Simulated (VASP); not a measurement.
# WS2 (R3m) in VASP: G0W0 quasiparticle levels with LDA

Aim: the G0W0 quasiparticle levels of WS2 with LDA.

Everything below comes from runs of VASP 6.6.1. Logs are shortened: lines on timing, memory, paths and dates and some standing lists are left out, and cuts for length are marked.

**1. The cell of the first run**

It takes space group R3m (No. 160, trigonal). The conventional cell has a = 3.172 Å, b = 3.172 Å, c = 18.712 Å, α = 90.00°, β = 90.00°, γ = 120.00°. W (site symmetry 3m) has 6 S at 2.41 Å and 6 W at 3.17 Å within 3.2 Å. Within 3.2 Å of S (site symmetry 3m) lie 3 W at 2.41 Å and 7 S at 3.12 to 3.17 Å. S (site symmetry 3m) has 3 W at 2.41 Å and 7 S at 3.12 to 3.17 Å within 3.2 Å.

**2. G0W0 quasiparticle levels, LDA**

The input, POSCAR:

```
WS2
1.0
    1.5858867120      0.9156121201      6.2374761008
   -1.5858867120      0.9156121201      6.2374761008
    0.0000000000     -1.8312242401      6.2374761008
W S
1 2
Direct
    0.0006662241      0.0006662241      0.0006662241
    0.2505579551      0.2505579551      0.2505579551
    0.4174758208      0.4174758208      0.4174758208
```

The input, INCAR.step1:

```
ALGO     = Normal         # electronic algorithm
EDIFF    = 1E-8           # SCF threshold, eV
ENCUT    = 500            # plane-wave cutoff, eV
ISMEAR   = 0              # smearing method
LASPH    = True           # aspherical terms in the spheres
LCHARG   = False          # write CHGCAR
LREAL    = False          # projectors in reciprocal space
LWAVE    = True           # write WAVECAR
NELM     = 80             # most SCF steps
PREC     = Accurate       # precision mode
SIGMA    = 0.01           # smearing width, eV
```

The input, INCAR.step2:

```
ALGO     = Exact          # electronic algorithm
EDIFF    = 1E-8           # SCF threshold, eV
ENCUT    = 500            # plane-wave cutoff, eV
ISMEAR   = 0              # smearing method
ISTART   = 1            
LASPH    = True           # aspherical terms in the spheres
LCHARG   = False          # write CHGCAR
LOPTICS  = True           # frequency-dependent dielectric function
LREAL    = False          # projectors in reciprocal space
LWAVE    = True           # write WAVECAR
NBANDS   = 73             # bands
NELM     = 1              # most SCF steps
PREC     = Accurate       # precision mode
SIGMA    = 0.01           # smearing width, eV
```

The input, INCAR.step3:

```
ALGO     = EVGW0          # electronic algorithm
EDIFF    = 1E-8           # SCF threshold, eV
ENCUT    = 500            # plane-wave cutoff, eV
ENCUTGW  = 80.0           # cutoff of the response function
ISMEAR   = 0              # smearing method
ISTART   = 1            
LASPH    = True           # aspherical terms in the spheres
LCHARG   = False          # write CHGCAR
LREAL    = False          # projectors in reciprocal space
LWAVE    = False          # write WAVECAR
NBANDS   = 73             # bands
NBANDSGW = 21           
NELMGW   = 1            
NOMEGA   = 48             # frequency points
PREC     = Accurate       # precision mode
PRECFOCK = Fast         
SIGMA    = 0.01           # smearing width, eV
```

The input, KPOINTS:

```
k-points
0
Gamma
  4 4 4
```

Potentials or basis: VASP PAW LDA potentials, release 64 (W_sv_GW, S_GW).

Launch:

```sh
> cat potpaw_LDA.64/W_sv_GW/POTCAR potpaw_LDA.64/S_GW/POTCAR > POTCAR
> cp INCAR.step1 INCAR
> mpirun -np 1 vasp_std > vasp.out
> cp INCAR.step2 INCAR
> mpirun -np 1 vasp_std > vasp.out
> cp INCAR.step3 INCAR
> mpirun -np 1 vasp_std > vasp.out
```

OUTCAR:

```text
EDIFF = 1E-8
   ENCUT = 500
   ENCUTGW = 80.0
   ISMEAR = 0
   ISTART = 1
   LASPH = True
   LREAL = False
   NELMGW = 1
   PREC = Accurate
   PRECFOCK = Fast

 ion  position               nearest neighbor table
   1  0.001  0.001  0.001-   2 2.41   2 2.41   2 2.41   3 2.41   3 2.41   3 2.41
   2  0.251  0.251  0.251-   1 2.41   1 2.41   1 2.41
   3  0.417  0.417  0.417-   1 2.41   1 2.41   1 2.41

  LATTYP: Found a trigonal (rhomboedric) cell.
 ALAT       =     6.5007299841
 COS(alpha) =     0.8809717465

  Lattice vectors:

 A1 = (   1.5858867120,   0.9156121201,   6.2374761008)
 A2 = (  -1.5858867120,   0.9156121201,   6.2374761008)
 A3 = (   0.0000000000,  -1.8312242401,   6.2374761008)

Analysis of symmetry for initial positions (statically):
=====================================================================
 Subroutine PRICEL returns:
 Original cell was already a primitive cell.

 Routine SETGRP: Setting up the symmetry group for a
 trigonal (rhombohedral) supercell.

 Subroutine GETGRP returns: Found  6 space group operations
 (whereof  6 operations were pure point group operations)
 out of a pool of 12 trial point group operations.

The static configuration has the point symmetry C_3v.

Analysis of symmetry for dynamics (positions and initial velocities):
=====================================================================
 Subroutine PRICEL returns:
 Original cell was already a primitive cell.

 Routine SETGRP: Setting up the symmetry group for a
 trigonal (rhombohedral) supercell.

 Subroutine GETGRP returns: Found  6 space group operations
 (whereof  6 operations were pure point group operations)
 out of a pool of 12 trial point group operations.

The dynamic configuration has the point symmetry C_3v.

 Subroutine INISYM returns: Found  6 space group operations
 (whereof  6 operations are pure point group operations),
 and found     1 'primitive' translations

----------------------------------------------------------------------------------------

                                     Primitive cell

  volume of cell :      54.3430

  direct lattice vectors                    reciprocal lattice vectors
     1.585886712  0.915612120  6.237476101     0.315281033  0.182027589  0.053440419
    -1.585886712  0.915612120  6.237476101    -0.315281033  0.182027589  0.053440419
     0.000000000 -1.831224240  6.237476101     0.000000000 -0.364055178  0.053440419

  length of vectors
     6.500729984  6.500729984  6.500729984     0.367956588  0.367956588  0.367956588

  position of ions in fractional coordinates (direct lattice)
     0.000666224  0.000666224  0.000666224
     0.250557955  0.250557955  0.250557955
     0.417475821  0.417475821  0.417475821

  ion indices of the primitive-cell ions
   primitive index   ion index
                 1           1
                 2           2
                 3           3

----------------------------------------------------------------------------------------

 KPOINTS: k-points

Automatic generation of k-mesh.
 Grid dimensions read from file:
 generate k-points for:    4    4    4

 Generating k-lattice:

  Cartesian coordinates                     Fractional coordinates (reciprocal lattice)
     0.078820258  0.045506897  0.013360105     0.250000000 -0.000000000  0.000000000
    -0.078820258  0.045506897  0.013360105    -0.000000000  0.250000000  0.000000000
     0.000000000 -0.091013794  0.013360105     0.000000000  0.000000000  0.250000000

  Length of vectors
     0.091989147  0.091989147  0.091989147

  Shift w.r.t. Gamma in fractional coordinates (k-lattice)
     0.000000000  0.000000000  0.000000000

 Subroutine IBZKPT returns following result:
 ===========================================

 Found     13 irreducible k-points:

 Following reciprocal coordinates:
            Coordinates               Weight
  0.000000  0.000000  0.000000      1.000000
  0.250000  0.000000 -0.000000      6.000000
  0.500000  0.000000 -0.000000      3.000000
  0.250000  0.250000 -0.000000      6.000000
  0.500000  0.250000 -0.000000     12.000000
 -0.250000  0.250000  0.000000      6.000000
  0.500000  0.500000 -0.000000      3.000000
  0.250000  0.250000  0.250000      2.000000
  0.500000  0.250000  0.250000      6.000000
 -0.250000  0.250000  0.250000      6.000000
  0.500000  0.500000  0.250000      6.000000
 -0.250000  0.500000  0.250000      6.000000
  0.500000  0.500000  0.500000      1.000000
   k-points           NKPTS =     13   k-points in BZ     NKDIM =     64   number of bands    NBANDS=     73
   number of dos      NEDOS =    301   number of ions     NIONS =      3
   total plane-waves  NPLWV = 110592
   dimension x,y,z NGX =    48 NGY =   48 NGZ =   48
   dimension x,y,z NGXF=    96 NGYF=   96 NGZF=   96
   ions per type =               1   2
   NGX,Y,Z   is equivalent  to a cutoff of  12.28, 12.28, 12.28 a.u.
   NGXF,Y,Z  is equivalent  to a cutoff of  24.55, 24.55, 24.55 a.u.
 SYSTEM =  unknown system
   PREC   = accura    normal or accurate (medium, high low for compatibility)
   ISTART =      1    job   : 0-new  1-cont  2-samecut
   ICHARG =      0    charge: 1-file 2-atom 10-const
   ISPIN  =      1    spin polarized calculation?
   LNONCOLLINEAR =      F non collinear calculations
   LSORBIT =      F    spin-orbit coupling
   LASPH  =      T    aspherical Exc in radial PAW
   ENCUT  =  500.0 eV  36.75 Ry    6.06 a.u.  11.85 11.85 11.85*2*pi/ulx,y,z
   NELM   =     60;   NELMIN=  2; NELMDL=  0     # of ELM steps
   EDIFF  = 0.1E-07   stopping-criterion for ELM
   LREAL  =      F    real-space projection
   EDIFFG = 0.1E-06   stopping-criterion for IOM
   NSW    =      0    number of steps for IOM
   IBRION =     -1    ionic relax: 0-MD 1-quasi-New 2-CG
   NFREE  =      0    steps in history (QN), initial steepest desc. (CG)
   ISIF   =      0    stress and relaxation
   ISYM   =      3    0-nonsym 1-usesym 2-fastsym
   POTIM  = 0.5000    time-step for ionic-motion
   TEBEG  =    0.0;   TEEND  =   0.0 temperature during run
   PSTRESS=    0.0 pullay stress
   NELECT =      26.0000    total number of electrons
   NUPDOWN=      -1.0000    fix difference up-down
   EMIN   =  10.00;   EMAX   =-10.00  energy-range for DOS
   EFERMI =   0.00;   METHOD = LEGACY
   ISMEAR =     0;   SIGMA  =   0.01  broadening in eV -4-tet -1-fermi 0-gaus
   EFERMI_NEDOS =   21; number of points for ismear=-14 and -15
   IALGO  =     38    algorithm
   IMIX   =      4    mixing-type and parameters
     AMIX     =   0.40;   BMIX     =  1.00
     AMIX_MAG =   1.60;   BMIX_MAG =  1.00
  volume/ion in A,a.u.               =      18.11       122.24
  Fermi-wavevector in a.u.,A,eV,Ry     =   1.280417  2.419637 22.306302  1.639467
  Thomas-Fermi vector in A             =   2.412846
   LORBIT       =      0    0 simple, 1 ext, 2 COOP (PROOUT), +10 PAW based schemes
   GGA     = CA    functional components
   LHFCALC =     T    Hartree Fock is set to
   PRECFOCK=fast      Normal, Fast or Accurate (Low or Medium for compatibility)
   ENCUT4O =  -1.0   cutoff for four orbital integrals eV
   NKREDX  =     1    reduce k-point grid by
   NKREDY  =     1    reduce k-point grid by
   NKREDZ  =     1    reduce k-point grid by
   AEXX    =    1.0000 exact exchange contribution
   HFSCREEN=    0.0000 screening length (either q_TF or 0.3 A-1)
   HFSCREENC=   0.0000 screening length for correlation (either q_TF or 0.3 A-1)
   ENCUTFOCK=  -1.0 apply spherical cutoff to Coloumb kernel
   IVDW    =     0    specifies the selected vdW correction
   LEPSILON=     F    determine dielectric tensor
   LRPA    =     F    only Hartree local field effects (RPA)
   LRPAFORCE           =     F    calculate RPA forces
   ENCUTGW             =  80.0    cutoff for response function in eV
   ENCUTGWSOFT         =  64.0    soft cutoff for Coulomb kernel in GW response function in eV
   ENCUTLF             =  -1.0    cutoff for local field effects
   NELMGW              =     1    number of iterations in solving QP/BSE equation
   NELMHF              =     1    number of iterations in the inner HF iteration
   NKREDLFX            =     1    NKREDLFY  =   1   NKREDLFZ  =   1
 non-spin polarized calculation
 Gauss-broadening in eV      SIGMA  =   0.01
  energy-cutoff  :      500.00
  volume of cell :       54.34
 maximum number of plane-waves:      1389
  NGX = 28; NGY = 28; NGZ = 28
   NGX = 23   NGY = 23   NGZ = 23
 maximum number of plane-waves:        95
 NGX is ok and might be reduce to    24

 QP shifts <psi_nk| G(iteration)W_0 |psi_nk>: iteration 1
 for sc-GW calculations column KS-energies equals QP-energies in previous step
 and V_xc(KS)=  KS-energies - (<T + V_ion + V_H > + <T+V_H+V_ion>^1  + <V_x>^1)

 k-point   1 :       0.0000    0.0000    0.0000
  band No.  KS-energies  QP-energies   sigma(KS)   V_xc(KS)     V^pw_x(r,r')   Z            occupation Imag(sigma)

      1     -66.8321     -68.6079     -25.2944     -22.3817     -38.6377       0.6097       2.0000       2.7277
      2     -31.3431     -32.5110     -23.0747     -21.3827     -31.8586       0.6902       2.0000       1.6283
      3     -31.1714     -32.2814     -23.1490     -21.5344     -31.7457       0.6875       2.0000       1.3514
      4     -31.1714     -32.2814     -23.1490     -21.5344     -31.7457       0.6875       2.0000       1.3514
      5      -8.1380      -8.5067     -14.0014     -13.4947     -21.7084       0.7276       2.0000       2.0070
      6      -6.1714      -6.5322     -14.4839     -13.9846     -21.5685       0.7225       2.0000       1.6042
[... 13 lines left out ...]
     20      15.4651      16.4581     -10.0552     -11.2831      -5.6199       0.8087       0.0000      -0.4744
     21      17.2184      18.5335     -10.7650     -12.4012      -5.7842       0.8037       0.0000      -0.6562

 k-point   2 :       0.2500    0.0000   -0.0000
  band No.  KS-energies  QP-energies   sigma(KS)   V_xc(KS)     V^pw_x(r,r')   Z            occupation Imag(sigma)

      1     -66.8230     -68.6047     -25.2934     -22.3878     -38.6327       0.6132       2.0000       2.7267
      2     -31.3504     -32.4658     -23.0212     -21.3981     -31.7877       0.6872       2.0000       1.5329
      3     -31.3102     -32.4827     -23.1066     -21.4125     -31.8588       0.6921       2.0000       1.5768
      4     -31.2136     -32.3239     -23.1231     -21.5050     -31.7585       0.6862       2.0000       1.3869
      5      -7.1767      -7.5356     -14.2726     -13.7774     -21.6320       0.7246       2.0000       1.7770
      6      -5.8978      -6.2244     -14.5797     -14.1294     -21.6080       0.7252       2.0000       1.5591
[... 13 lines left out ...]
     20      15.8670      17.1233     -11.4086     -12.9739      -6.5426       0.8026       0.0000      -0.6156
     21      16.9985      18.1991     -10.9135     -12.4085      -5.9292       0.8031       0.0000      -0.6466
[... 233 lines left out ...]
      5      -5.8404      -6.1511     -14.8102     -14.3830     -21.7150       0.7270       2.0000       1.4692
      6      -5.6445      -5.9392     -14.6513     -14.2446     -21.6496       0.7245       2.0000       1.5365
[... 13 lines left out ...]
     20      15.9099      17.0181     -10.2743     -11.6507      -5.6192       0.8052       0.0000      -0.5177
     21      17.0283      18.2704     -10.7223     -12.2701      -5.6838       0.8025       0.0000      -0.6765

 k-point  13 :       0.5000    0.5000    0.5000
  band No.  KS-energies  QP-energies   sigma(KS)   V_xc(KS)     V^pw_x(r,r')   Z            occupation Imag(sigma)

      1     -66.8321     -68.6070     -25.2942     -22.3820     -38.6377       0.6095       2.0000       2.7278
      2     -31.3431     -32.5108     -23.0748     -21.3826     -31.8582       0.6900       2.0000       1.6285
      3     -31.1715     -32.2813     -23.1491     -21.5343     -31.7458       0.6873       2.0000       1.3515
      4     -31.1715     -32.2813     -23.1491     -21.5343     -31.7458       0.6873       2.0000       1.3515
      5      -7.9429      -8.2895     -14.1331     -13.6555     -21.7570       0.7256       2.0000       1.9219
      6      -6.5516      -6.9650     -14.1992     -13.6293     -21.4020       0.7254       2.0000       1.7412
[... 13 lines left out ...]
     20      16.6893      17.5969      -9.1803     -10.3054      -4.5795       0.8067       0.0000      -0.5224
     21      17.0224      18.3265     -10.5912     -12.2126      -5.6839       0.8044       0.0000      -0.5890
```

Run time: 15 min. Hardware: 1 thread of Intel Xeon Platinum 8375C at 2.90GHz (Ice Lake), shared host; peak memory 0.72 GiB.

Results:

```
Quasiparticle gap                                   : 1.95 eV
Least direct quasiparticle gap                      : 3.04 eV
Band gap of the starting levels on the mesh         : 1.33 eV
Least direct gap of the starting levels on the mesh : 2.27 eV
```

Caveat: the k points lie up to 0.58 Å⁻¹ apart; screening cutoff and mesh are small and nothing is extrapolated, so the quasiparticle values aren't converged; spin-orbit coupling is left out, which moves the levels of the heavy elements.

A closer look at the VASP input:

There is a warning in the output of the VASP run above:

```
Automatic setting of frequency mesh for GW failed. Frequency mesh
properly not suitable for determining QP energies. Consider
increasing number of kpoints.
```

The frequency grid, with NOMEGA = 48 and OMEGAMAX left to VASP, is too coarse for a Kohn–Sham gap of 1.33 eV. By default VASP stretches the grid to reach the deepest valence level, and W_sv_GW holds deep semicore states, so few points are left for the transitions near the gap. The warning speaks of k-points, but it appears when OMEGAMAX/NOMEGA is more than about half the Kohn–Sham gap, and a denser frequency grid ends it on the same k mesh.

The run was repeated with these lines in the INCAR, all else as before:

```
NOMEGA = 96
OMEGAMAX = 30
```

The warning no longer appears. A third run, with NOMEGA = 192, tests whether that is enough.

|  | first run | second run | third run |
| --- | --- | --- | --- |
| quasiparticle gap (eV) | 1.95 | 1.79 | 1.79 |
| least direct quasiparticle gap (eV) | 3.04 | 2.86 | 2.85 |

The coarse grid made the gap 0.16 eV too wide. Refining further doesn't move it, so about 1.79 eV is the value to keep from these settings. The k mesh, the bands and the response cutoff are unchanged, so this says nothing about their convergence.

All runs used VASP 6.6.1, the later ones in a build with local bug fixes that don't change this comparison. The second took 12 min on one core of an Intel Xeon 6975P-C, on a shared host.
